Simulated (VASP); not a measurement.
Runs of VASP 6.6.1 on Si2GeC3. The structure is that of space group P4/mmm (No. 123), or close to it. The cells are those of the table. 

| task | cell | k mesh | cutoff (eV) | gap on the mesh (eV) | pressure (GPa) | relaxed volume (Å³/atom) | largest force (eV/Å) |
| --- | --- | --- | --- | --- | --- | --- | --- |
| single point | a = 2.808, b = 2.808, c = 8.804 Å, 6 atoms | 14 × 14 × 4 | 520 | none | (a) | - | 0.03 |
| relaxation of cell and atoms | relaxed from a = 3.025, b = 3.025, c = 9.045 Å, 6 atoms | 6 × 6 × 2 | 600 | - | 0.0 | 11.58 | 0.02 |
| relaxation of cell and atoms | relaxed from a = 2.807, b = 2.807, c = 8.856 Å, 6 atoms | 14 × 14 × 4 | 600 | - | 0.0 | 11.55 | 0.01 |
| single point | a = 2.807, b = 2.807, c = 8.856 Å, 6 atoms | 6 × 6 × 2 | 520 | none | -0.1 | - | 0.03 |

Alike in all rows: level PBE; potentials or basis VASP PAW PBE potentials, release 64 (Si, Ge_d, C); no spin polarisation; smearing gaussian 0.1 eV.

Q: Fill in the values left out.

A: (a) 0.1.

Caveats: some runs use coarse meshes; the bands computed are all filled at some k points, so no gap is given (some runs); the volume moved by over 15 % at a fixed basis, so the end points are rough (some runs).

A k mesh can miss the band edges, and the runs leave out spin-orbit coupling on Ge.

A gap of «none» marks levels without a gap at the run's occupations.

Wall time of the runs with 6 atoms in the input: PBE single point (2 runs), 36 s to 2.7 min each; PBE cell relaxation (2 runs), 8.7 to 14 min each. They ran on one MPI rank of Intel Xeon 6975P-C. Launch command: `mpirun -np 1 vasp_std > vasp.out`. Each time covers all that its run computed. The hosts were shared, so the times are rough.

A closer look at the VASP input:

The output of one of the VASP runs behind these results (Si2GeC3, PBE, 14×14×4 mesh) holds a warning:

```
Your highest band is occupied at some k-points! Unless you are
performing a calculation for an insulator or semiconductor, without
unoccupied bands, you have included TOO FEW BANDS!! Please increase
the parameter NBANDS in file INCAR to ensure that the highest band
is unoccupied at all k-points. It is always recommended to include
a few unoccupied bands to accelerate the convergence of
molecular-dynamics runs (even for insulators or semiconductors),
since the presence of unoccupied bands improves wavefunction
prediction and helps to suppress 'band-crossings'.
```

With 21 bands the highest one wasn't always empty. A run without an empty band can't tell whether further states should be occupied, and if they should, its results are off.

The run was repeated with this line in the INCAR, all else as before:

```
NBANDS = 30
```

The warning no longer appears.

|  | first run | second run |
| --- | --- | --- |
| relaxed volume per atom (Å³) | 11.55 | 11.55 |
| relaxed length of the first cell vector (Å) | 2.807 | 2.806 |

Here the values hardly move, which could only be known by checking.

Both runs used VASP 6.6.1, the later one in a build with local bug fixes. The second took 6.3 min on one core of an Intel Xeon 6975P-C, on a shared host.
